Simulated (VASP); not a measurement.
# Cs2AgBiBr6: phonons from a supercell, part 3 of 4

Wanted: whether Cs2AgBiBr6 is dynamically stable, and its vibrational spectrum. The start is a cell from a database of measured crystal structures.

VASP 6.6.1; PBEsol; plane waves and PAW (Bi, Cs_sv, Ag, Br).

So far. Step 2 (Relax the host): The run ended after 8 ionic steps, 0.037 eV below its first step, once forces and stress met EDIFFG = -0.03. Step 3 (Tight relaxation): The run ended after 5 ionic steps, 0.000 eV below its first step, once forces and stress met EDIFFG = -0.002. The relaxed cell has a = 11.177 Å (conventional setting).

**4. Born charges and dielectric tensor**

In a polar insulator long-range dipole fields split longitudinal from transverse optical modes; these two tensors supply that term.

INCAR

```
SYSTEM = Cs2AgBiBr6
PREC = Accurate
ENCUT = 350
EDIFF = 1E-08
NELM = 120
ISMEAR = 0
SIGMA = 0.05
LREAL = .FALSE.
ALGO = Normal
GGA = PS
NBANDS = 48
LASPH = .TRUE.
LWAVE = .FALSE.
LCHARG = .FALSE.
KPAR = 4
LEPSILON = .TRUE.
```

POSCAR

```
Cs2AgBiBr6
1.0
    0.0000000000      5.5884403683      5.5884403683
    5.5884403683      0.0000000000      5.5884403683
    5.5884403683      5.5884403683      0.0000000000
Bi Cs Ag Br
1 2 1 6
Direct
    0.0000000000      0.0000000000      0.0000000000
    0.7500000000      0.7500000000      0.7500000000
    0.2500000000      0.2500000000      0.2500000000
    0.5000000000      0.5000000000      0.5000000000
    0.7459851173      0.7459851173      0.2540148827
    0.2540148827      0.2540148827      0.7459851173
    0.7459851173      0.2540148827      0.2540148827
    0.7459851173      0.2540148827      0.7459851173
    0.2540148827      0.7459851173      0.7459851173
    0.2540148827      0.7459851173      0.2540148827
```

KPOINTS

```
Automatic mesh
0
Gamma
4 4 4
0 0 0
```

Potentials, in the order of the species: Bi, Cs_sv, Ag and Br (PBE family, release 64).

Run with:

```console
$ mpirun -np 4 vasp_std
```

Log:

```text
[... set-up lines as in an earlier step ...]
 entering main loop
       N       E                     dE             d eps       ncg     rms          rms(c)
DAV:   1     0.440418597814E+03    0.44042E+03   -0.25055E+04   768   0.967E+02
DAV:   2     0.542446588567E+01   -0.43499E+03   -0.42545E+03   984   0.209E+02
DAV:   3    -0.325491500140E+02   -0.37974E+02   -0.37819E+02   936   0.693E+01
DAV:   4    -0.330920152728E+02   -0.54287E+00   -0.54188E+00   936   0.943E+00
DAV:   5    -0.331013099226E+02   -0.92946E-02   -0.92930E-02   952   0.116E+00    0.961E+00
DAV:   6    -0.319011667065E+02    0.12001E+01   -0.23577E+00   912   0.900E+00    0.621E+00
DAV:   7    -0.318292970919E+02    0.71870E-01   -0.11829E+00   920   0.352E+00    0.271E+00
DAV:   8    -0.318268931290E+02    0.24040E-02   -0.96586E-02   888   0.107E+00    0.969E-01
DAV:   9    -0.318288932565E+02   -0.20001E-02   -0.97698E-03   888   0.377E-01    0.216E-01
DAV:  10    -0.318292615128E+02   -0.36826E-03   -0.70386E-04  1016   0.113E-01    0.102E-01
DAV:  11    -0.318293769223E+02   -0.11541E-03   -0.28740E-04   968   0.710E-02    0.159E-02
DAV:  12    -0.318293872014E+02   -0.10279E-04   -0.27091E-05   952   0.181E-02    0.128E-02
DAV:  13    -0.318293888314E+02   -0.16300E-05   -0.26502E-06   920   0.570E-03    0.595E-03
DAV:  14    -0.318293921790E+02   -0.33477E-05   -0.36768E-06   896   0.754E-03    0.156E-03
DAV:  15    -0.318293923597E+02   -0.18067E-06   -0.29693E-07   912   0.211E-03    0.106E-03
DAV:  16    -0.318293923901E+02   -0.30434E-07   -0.20897E-08   624   0.612E-04    0.376E-04
DAV:  17    -0.318293924033E+02   -0.13149E-07   -0.99948E-09   576   0.354E-04    0.906E-05
DAV:  18    -0.318293924032E+02    0.12733E-09   -0.19362E-09   576   0.165E-04
   1 F= -.31829392E+02 E0= -.31829392E+02  d E =-.235221E-18
 Linear response reoptimize wavefunctions to high precision
DAV:   1    -0.318293924017E+02    0.14788E-08   -0.27372E-10   568   0.691E-05
DAV:   2    -0.318293924019E+02   -0.26012E-09   -0.95182E-11   568   0.255E-05
DAV:   3    -0.318293924019E+02    0.81855E-10   -0.73006E-11   568   0.136E-05
 Linear response G [H, r] |phi>, progress :
  Direction:   1
       N       E                     dE             d eps       ncg     rms
RMM:   1    -0.369772800082E+03   -0.36977E+03    0.21018E+02  1679   0.954E+01
RMM:   2    -0.328826283318E+03    0.40947E+02   -0.28541E+01  1261   0.195E+01
RMM:   3    -0.329375793941E+03   -0.54951E+00   -0.77285E-01  1299   0.268E+00
RMM:   4    -0.329399086398E+03   -0.23292E-01   -0.30903E-02  1339   0.532E-01
RMM:   5    -0.329400169564E+03   -0.10832E-02   -0.17107E-03  1358   0.118E-01
RMM:   6    -0.329400221526E+03   -0.51963E-04    0.51597E-04  1374   0.282E-02
RMM:   7    -0.329400227038E+03   -0.55114E-05    0.62245E-04  1410   0.938E-03
RMM:   8    -0.329400218982E+03    0.80559E-05    0.62716E-04  1427   0.501E-03
RMM:   9    -0.329400221621E+03   -0.26394E-05    0.73480E-05  1402   0.421E-03
RMM:  10    -0.329400219548E+03    0.20729E-05    0.29899E-04  1370   0.407E-03
RMM:  11    -0.329400219876E+03   -0.32814E-06   -0.17302E-04  1317   0.407E-03
RMM:  12    -0.329400221742E+03   -0.18659E-05    0.99925E-05  1328   0.406E-03
 Linear response G [H, r] |phi>, progress :
  Direction:   2
       N       E                     dE             d eps       ncg     rms
RMM:   1    -0.372554525441E+03   -0.37255E+03    0.18925E+02  1665   0.954E+01
RMM:   2    -0.327567305026E+03    0.44987E+02   -0.28769E+01  1263   0.195E+01
RMM:   3    -0.328116760137E+03   -0.54946E+00   -0.77695E-01  1298   0.267E+00
RMM:   4    -0.328140382209E+03   -0.23622E-01   -0.32490E-02  1348   0.529E-01
RMM:   5    -0.328141426231E+03   -0.10440E-02   -0.23792E-03  1361   0.118E-01
RMM:   6    -0.328141485562E+03   -0.59330E-04   -0.18024E-04  1383   0.294E-02
RMM:   7    -0.328141491070E+03   -0.55081E-05   -0.17069E-04  1419   0.109E-02
RMM:   8    -0.328141494227E+03   -0.31570E-05   -0.23349E-04  1432   0.683E-03
RMM:   9    -0.328141496009E+03   -0.17826E-05    0.87776E-05  1396   0.610E-03
RMM:  10    -0.328141492336E+03    0.36735E-05    0.93958E-05  1377   0.597E-03
RMM:  11    -0.328141503097E+03   -0.10762E-04    0.23522E-04  1347   0.596E-03
RMM:  12    -0.328141487616E+03    0.15481E-04    0.51041E-04  1346   0.596E-03
 Linear response G [H, r] |phi>, progress :
  Direction:   3
       N       E                     dE             d eps       ncg     rms
RMM:   1    -0.353288876519E+03   -0.35329E+03    0.33954E+02  1661   0.935E+01
RMM:   2    -0.319344546108E+03    0.33944E+02   -0.28414E+01  1270   0.190E+01
RMM:   3    -0.319809371407E+03   -0.46483E+00   -0.72184E-01  1291   0.254E+00
RMM:   4    -0.319828174423E+03   -0.18803E-01   -0.29400E-02  1329   0.498E-01
RMM:   5    -0.319829040333E+03   -0.86591E-03   -0.18420E-03  1347   0.108E-01
RMM:   6    -0.319829074614E+03   -0.34281E-04    0.13545E-04  1383   0.266E-02
RMM:   7    -0.319829082647E+03   -0.80326E-05    0.84865E-04  1403   0.983E-03
RMM:   8    -0.319829074876E+03    0.77711E-05    0.96921E-04  1406   0.620E-03
RMM:   9    -0.319829074942E+03   -0.66119E-07    0.65758E-04  1361   0.556E-03
RMM:  10    -0.319829073388E+03    0.15540E-05    0.87259E-04  1346   0.545E-03
RMM:  11    -0.319829078795E+03   -0.54075E-05    0.53447E-04  1321   0.545E-03
RMM:  12    -0.319829074017E+03    0.47781E-05    0.51321E-04  1334   0.544E-03
 Linear response to external field (no local field effect), progress :
  Direction:   1
       N       E                     dE             d eps       ncg     rms          rms(c)
RMM:   1    -0.482760740363E+01   -0.48276E+01   -0.24777E+01  1438   0.492E+00
RMM:   2    -0.517859825006E+01   -0.35099E+00   -0.20781E-01  1298   0.101E+00
RMM:   3    -0.518940620510E+01   -0.10808E-01   -0.93079E-03  1319   0.149E-01
RMM:   4    -0.518988801096E+01   -0.48181E-03   -0.71735E-04  1341   0.312E-02
RMM:   5    -0.518992218880E+01   -0.34178E-04   -0.50882E-05  1341   0.736E-03
RMM:   6    -0.518992441039E+01   -0.22216E-05   -0.51244E-06  1277   0.202E-03
RMM:   7    -0.518992460779E+01   -0.19739E-06   -0.46388E-07  1109   0.724E-04
RMM:   8    -0.518992461325E+01   -0.54586E-08   -0.44599E-07  1001   0.427E-04
RMM:   9    -0.518992460696E+01    0.62839E-08   -0.39696E-06   948   0.365E-04
RMM:  10    -0.518992460863E+01   -0.16638E-08   -0.12249E-05   930   0.352E-04
RMM:  11    -0.518992460461E+01    0.40174E-08   -0.76583E-06   912   0.350E-04
RMM:  12    -0.518992460724E+01   -0.26333E-08   -0.59870E-06   892   0.351E-04
 change of polarisation eV/A/(eV/A) component  1 :    10.380     0.999    -0.314
 dielectric tensor                  component  1 :     6.381     0.518    -0.163
 Linear response to external field (no local field effect), progress :
  Direction:   2
       N       E                     dE             d eps       ncg     rms          rms(c)
RMM:   1    -0.457776630538E+01   -0.45778E+01   -0.22720E+01  1448   0.492E+00
RMM:   2    -0.490746868635E+01   -0.32970E+00   -0.18470E-01  1313   0.998E-01
RMM:   3    -0.491590848188E+01   -0.84398E-02   -0.77378E-03  1323   0.144E-01
RMM:   4    -0.491627570961E+01   -0.36723E-03   -0.51399E-04  1343   0.295E-02
RMM:   5    -0.491629692693E+01   -0.21217E-04   -0.37480E-05  1343   0.685E-03
RMM:   6    -0.491629848058E+01   -0.15537E-05   -0.32810E-06  1284   0.188E-03
RMM:   7    -0.491629860190E+01   -0.12132E-06   -0.11094E-07  1106   0.699E-04
RMM:   8    -0.491629861120E+01   -0.92992E-08    0.10074E-06  1012   0.437E-04
RMM:   9    -0.491629861609E+01   -0.48863E-08    0.56745E-06   963   0.383E-04
RMM:  10    -0.491629861366E+01    0.24314E-08    0.13548E-06   944   0.374E-04
RMM:  11    -0.491629861762E+01   -0.39605E-08    0.58968E-06   925   0.373E-04
RMM:  12    -0.491629861421E+01    0.34139E-08    0.90105E-07   919   0.374E-04
 change of polarisation eV/A/(eV/A) component  2 :     0.999     9.833     0.314
 dielectric tensor                  component  2 :     0.518     6.097     0.163
 Linear response to external field (no local field effect), progress :
  Direction:   3
       N       E                     dE             d eps       ncg     rms          rms(c)
RMM:   1    -0.453967630701E+01   -0.45397E+01   -0.23730E+01  1430   0.460E+00
RMM:   2    -0.483495790701E+01   -0.29528E+00   -0.17024E-01  1292   0.869E-01
RMM:   3    -0.484367979213E+01   -0.87219E-02   -0.83814E-03  1294   0.126E-01
RMM:   4    -0.484412775004E+01   -0.44796E-03   -0.67537E-04  1331   0.265E-02
RMM:   5    -0.484416305328E+01   -0.35303E-04   -0.51196E-05  1323   0.617E-03
RMM:   6    -0.484416531294E+01   -0.22597E-05   -0.54545E-06  1215   0.171E-03
RMM:   7    -0.484416552788E+01   -0.21494E-06   -0.73751E-07  1070   0.658E-04
RMM:   8    -0.484416553383E+01   -0.59497E-08    0.10997E-06   970   0.414E-04
RMM:   9    -0.484416552753E+01    0.62946E-08    0.71532E-06   914   0.362E-04
RMM:  10    -0.484416552284E+01    0.46962E-08    0.29804E-06   900   0.352E-04
RMM:  11    -0.484416552245E+01    0.38814E-09    0.22010E-06   902   0.350E-04
RMM:  12    -0.484416552568E+01   -0.32309E-08   -0.13666E-06   887   0.351E-04
 change of polarisation eV/A/(eV/A) component  3 :    -0.314     0.314     9.688
 dielectric tensor                  component  3 :    -0.163     0.163     6.022
 Linear response to external field, progress :
  Direction:   1
       N       E                     dE             d eps       ncg     rms          rms(c)
RMM:   1    -0.465305319478E+01   -0.46531E+01   -0.23789E+01  2318   0.479E+00
RMM:   2    -0.497375597147E+01   -0.32070E+00   -0.18648E-01  2105   0.945E-01    0.424E+00
RMM:   3    -0.455745200440E+01    0.41630E+00   -0.66810E-01  2069   0.213E+00    0.235E+00
RMM:   4    -0.458926962509E+01   -0.31818E-01   -0.33141E-01  2108   0.149E+00    0.921E-01
RMM:   5    -0.466188304654E+01   -0.72613E-01   -0.20602E-02  2163   0.463E-01    0.140E-01
RMM:   6    -0.467660331624E+01   -0.14720E-01   -0.16109E-03  2160   0.108E-01    0.601E-02
RMM:   7    -0.468397694025E+01   -0.73736E-02   -0.49849E-04  2163   0.704E-02    0.276E-02
RMM:   8    -0.468495448457E+01   -0.97754E-03   -0.20783E-05  2068   0.233E-02    0.449E-03
RMM:   9    -0.468537082802E+01   -0.41634E-03    0.31939E-05  2182   0.525E-03    0.196E-03
RMM:  10    -0.468527913468E+01    0.91693E-04    0.29681E-05  2110   0.282E-03    0.571E-04
RMM:  11    -0.468525626325E+01    0.22871E-04    0.31136E-05  2244   0.694E-04    0.272E-04
RMM:  12    -0.468523849674E+01    0.17767E-04    0.34893E-05  2126   0.490E-04    0.677E-05
RMM:  13    -0.468523802415E+01    0.47259E-06    0.28141E-05  1787   0.300E-04    0.278E-05
RMM:  14    -0.468523789858E+01    0.12557E-06    0.30464E-05  1619   0.287E-04    0.949E-06
 change of polarisation eV/A/(eV/A) component  1 :     8.870     0.561     0.139
 dielectric tensor                  component  1 :     5.598     0.291     0.072
 Linear response to external field, progress :
  Direction:   2
       N       E                     dE             d eps       ncg     rms          rms(c)
RMM:   1    -0.464600305756E+01   -0.46460E+01   -0.23719E+01  2325   0.483E+00
RMM:   2    -0.497362113231E+01   -0.32762E+00   -0.18703E-01  2108   0.959E-01    0.424E+00
RMM:   3    -0.455715260232E+01    0.41647E+00   -0.66690E-01  2070   0.214E+00    0.235E+00
RMM:   4    -0.458894351622E+01   -0.31791E-01   -0.32872E-01  2114   0.149E+00    0.921E-01
RMM:   5    -0.466193266717E+01   -0.72989E-01   -0.20376E-02  2158   0.464E-01    0.140E-01
RMM:   6    -0.467645812120E+01   -0.14525E-01   -0.14913E-03  2159   0.108E-01    0.606E-02
RMM:   7    -0.468397939578E+01   -0.75213E-02   -0.51767E-04  2167   0.713E-02    0.277E-02
RMM:   8    -0.468491981916E+01   -0.94042E-03   -0.28730E-05  2069   0.231E-02    0.447E-03
RMM:   9    -0.468534672883E+01   -0.42691E-03    0.77783E-06  2177   0.541E-03    0.196E-03
RMM:  10    -0.468525578124E+01    0.90948E-04    0.23386E-06  2123   0.283E-03    0.569E-04
RMM:  11    -0.468523362110E+01    0.22160E-04   -0.68506E-06  2247   0.701E-04    0.275E-04
RMM:  12    -0.468521564665E+01    0.17974E-04    0.49826E-06  2130   0.503E-04    0.694E-05
RMM:  13    -0.468521585310E+01   -0.20645E-06   -0.41793E-06  1802   0.315E-04    0.278E-05
RMM:  14    -0.468521492726E+01    0.92583E-06   -0.13275E-06  1608   0.302E-04    0.111E-05
RMM:  15    -0.468521477006E+01    0.15720E-06   -0.45788E-06  1462   0.297E-04    0.363E-06
 change of polarisation eV/A/(eV/A) component  2 :     0.986     8.870    -0.139
 dielectric tensor                  component  2 :     0.511     5.598    -0.072
 Linear response to external field, progress :
  Direction:   3
       N       E                     dE             d eps       ncg     rms          rms(c)
RMM:   1    -0.464598977100E+01   -0.46460E+01   -0.23719E+01  2323   0.482E+00
RMM:   2    -0.497355327503E+01   -0.32756E+00   -0.18829E-01  2108   0.957E-01    0.424E+00
RMM:   3    -0.455710122189E+01    0.41645E+00   -0.66610E-01  2066   0.214E+00    0.235E+00
RMM:   4    -0.458893715121E+01   -0.31836E-01   -0.32880E-01  2111   0.149E+00    0.922E-01
RMM:   5    -0.466193188757E+01   -0.72995E-01   -0.20373E-02  2159   0.464E-01    0.140E-01
RMM:   6    -0.467644655443E+01   -0.14515E-01   -0.14948E-03  2156   0.108E-01    0.607E-02
RMM:   7    -0.468397694071E+01   -0.75304E-02   -0.51933E-04  2163   0.714E-02    0.278E-02
RMM:   8    -0.468491436942E+01   -0.93743E-03   -0.28743E-05  2069   0.231E-02    0.447E-03
RMM:   9    -0.468534365281E+01   -0.42928E-03    0.88860E-06  2175   0.543E-03    0.196E-03
RMM:  10    -0.468525307074E+01    0.90582E-04    0.10084E-05  2117   0.283E-03    0.571E-04
RMM:  11    -0.468523092199E+01    0.22149E-04   -0.80492E-06  2239   0.696E-04    0.277E-04
RMM:  12    -0.468521369349E+01    0.17228E-04   -0.43283E-06  2133   0.500E-04    0.704E-05
RMM:  13    -0.468521293382E+01    0.75967E-06   -0.16606E-06  1808   0.310E-04    0.279E-05
RMM:  14    -0.468521182254E+01    0.11113E-05   -0.54234E-06  1601   0.296E-04    0.103E-05
RMM:  15    -0.468521204612E+01   -0.22357E-06   -0.76291E-06  1456   0.292E-04    0.341E-06
 change of polarisation eV/A/(eV/A) component  3 :     0.558     0.289     8.870
 dielectric tensor                  component  3 :     0.289     0.150     5.598
 Born effective charges drift removed
```

Run time: 7.7 min. Hardware: 4 MPI ranks of Intel Xeon Platinum 8375C at 2.90GHz (Ice Lake), shared host; peak memory 2.5 GiB.

OUTCAR, selected parts (step 4):

```text
  LATTYP: Found a face centered cubic cell.
 ALAT       =    11.1768807366

The static configuration has the point symmetry O_h .

 Found      8 irreducible k-points:

   ENCUT  =  350.0 eV  25.72 Ry    5.07 a.u.  12.06 12.06 12.06*2*pi/ulx,y,z

   NELECT =      76.0000    total number of electrons

  Total       -0.0002264     -0.0002264     -0.0002264     -0.0000000     -0.0000000      0.0000000
  in kB       -0.0010393     -0.0010393     -0.0010393     -0.0000000     -0.0000000      0.0000000
  external PRESSURE =      -0.0010393 kB  Pullay stress =       0.0000000 kB

  energy-cutoff  :      350.00
  volume of cell :      349.06
      direct lattice vectors                 reciprocal lattice vectors
     0.000000000  5.588440368  5.588440368    -0.089470401  0.089470401  0.089470401
     5.588440368  0.000000000  5.588440368     0.089470401 -0.089470401  0.089470401
     5.588440368  5.588440368  0.000000000     0.089470401  0.089470401 -0.089470401

 POSITION                                       TOTAL-FORCE (eV/Angst)
 -----------------------------------------------------------------------------------
      0.00000      0.00000      0.00000        -0.000000      0.000000      0.000000
      8.38266      8.38266      8.38266        -0.000000      0.000000      0.000000
      2.79422      2.79422      2.79422        -0.000000     -0.000000      0.000000
      5.58844      5.58844      5.58844        -0.000000     -0.000000      0.000000
      5.58844      5.58844      8.33779        -0.000000      0.000000      0.000598
      5.58844      5.58844      2.83909        -0.000000      0.000000     -0.000598
      2.83909      5.58844      5.58844        -0.000598      0.000000      0.000000
      5.58844      8.33779      5.58844        -0.000000      0.000598      0.000000
      8.33779      5.58844      5.58844         0.000598      0.000000      0.000000
      5.58844      2.83909      5.58844        -0.000000     -0.000598      0.000000
 -----------------------------------------------------------------------------------
    total drift:                               -0.000000     -0.000000     -0.000000

 MACROSCOPIC STATIC DIELECTRIC TENSOR (including local field effects in DFT)
 ------------------------------------------------------
           5.598236     0.000000     0.000000
           0.000000     5.598236    -0.000000
           0.000000     0.000000     5.598236
 ------------------------------------------------------

 PIEZOELECTRIC TENSOR (including local field effects)  for field in x, y, z        (C/m^2)
          XX          YY          ZZ          XY          YZ          ZX
  --------------------------------------------------------------------------------
  x     0.00000     0.00000     0.00000     0.00000     0.00000     0.00000
  y     0.00000     0.00000     0.00000     0.00000     0.00000     0.00000
  z     0.00000     0.00000     0.00000     0.00000     0.00000     0.00000

 BORN EFFECTIVE CHARGES (including local field effects) (in |e|, cummulative output)
 ---------------------------------------------------------------------------------
 ion    1
    1     4.89002    -0.00000     0.00000
    2     0.00000     4.89002     0.00000
    3     0.00000     0.00000     4.89002
 ion    2
    1     1.36441     0.00000    -0.00000
    2     0.00000     1.36441    -0.00000
    3     0.00000     0.00000     1.36441
 ion    3
    1     1.36441     0.00000    -0.00000
    2     0.00000     1.36441    -0.00000
    3     0.00000     0.00000     1.36441
 ion    4
    1     1.80789    -0.00000     0.00000
    2     0.00000     1.80789     0.00000
    3     0.00000     0.00000     1.80789
 ion    5
    1    -0.76238    -0.00000     0.00000
    2     0.00000    -0.76238     0.00000
    3     0.00000     0.00000    -3.18860
 ion    6
    1    -0.76238    -0.00000     0.00000
    2     0.00000    -0.76238     0.00000
    3     0.00000     0.00000    -3.18860
 ion    7
    1    -3.18860    -0.00000     0.00000
    2     0.00000    -0.76238     0.00000
    3     0.00000     0.00000    -0.76238
 ion    8
    1    -0.76238     0.00000     0.00000
    2     0.00000    -3.18860     0.00000
    3     0.00000     0.00000    -0.76238
 ion    9
    1    -3.18860    -0.00000     0.00000
    2     0.00000    -0.76238     0.00000
    3     0.00000     0.00000    -0.76238
 ion   10
    1    -0.76238     0.00000     0.00000
    2     0.00000    -3.18860     0.00000
    3     0.00000     0.00000    -0.76238

[... 4 parts as in an earlier step ...]

[... 2 further parts left out ...]
```

Energies printed during the response cycles are not total energies of the cell. The dielectric response converges more slowly with the mesh than energies do, so tensor and charges may still move on a finer one.

Numbers from this step:

| Item | Value |
| --- | --- |
| pressure | -1.04e-4 GPa |

Electronic dielectric tensor with local fields:

```
5.60 0.00 0.00
0.00 5.60 0.00
0.00 0.00 5.60
```

Born effective charge (e), principal values of the symmetric part by kind of site:

```
atom  atoms with these values    low  middle   high   mean
 Bi1                        1   4.89    4.89   4.89   4.89
 Cs2                        2   1.36    1.36   1.36   1.36
 Ag4                        1   1.81    1.81   1.81   1.81
 Br5                        6  -3.19   -0.76  -0.76  -1.57
```

In full for Br5:

```
-0.76  0.00  0.00
 0.00 -0.76  0.00
 0.00  0.00 -3.19
```

**Correction: too coarse a k mesh for the dielectric tensor**

The dielectric tensor of the dielectric run in step 4 comes from a 4×4×4 mesh. It converges far more slowly with the k mesh than the energy does, because the transitions with the least energy weigh most and often lie in a small part of the zone. VASP doesn't warn of that, so only denser meshes can show it.

The rerun has a denser mesh.

KPOINTS:

```
Automatic mesh
0
Gamma
8 8 8
0 0 0
```

Before and after:

| run | k mesh | ε∞ xx | Born charge xx of the first Bi (e) | Born charge xx of the first Ag (e) | Born charge zz of the first Br (e) | wall time |
| --- | --- | --- | --- | --- | --- | --- |
| first run | 4×4×4 | 5.598 | 4.890 | 1.808 | -3.189 | 7.7 min |
| the same again | 4×4×4 | 5.598 | 4.890 | 1.808 | -3.189 | 2.7 min |
| test | 6×6×6 | 5.493 | 4.863 | 1.787 | -3.137 | 4.7 min |
| rerun | 8×8×8 | 5.485 | 4.862 | 1.786 | -3.135 | 8.3 min |

The last two rows agree within 0.009 in ε∞ and 0.003 e, so these results are converged in this setting to about that. The first run was on 4 MPI ranks of Intel Xeon Platinum 8375C at 2.90GHz (Ice Lake), shared host. The new runs used another build of VASP 6.6.1, on 16 MPI ranks of AMD EPYC (Zen 3) in a virtual machine, shared host.

ε∞ xx goes from 5.598 to 5.485 (-2.0 %). These values supersede the first ones. Other numbers and conclusions above still rest on the first settings, and may be off too.

(Continued in part 4 of 4.)

[Lines on the potential files, build, host, timing and source positions are cut from VASP's logs without a mark.]

[Logs are printed without paths, hosts, clocks, repeated set-up lines and the standing remarks that a program may print on its own settings, such as how far it seeks lower states.]

[Hosts, paths, dates, database ids (printed as entryN), source tags and the programs' standing remarks are cut or masked in the printed files.]

[Runs that stopped without an error message from VASP are left out.]
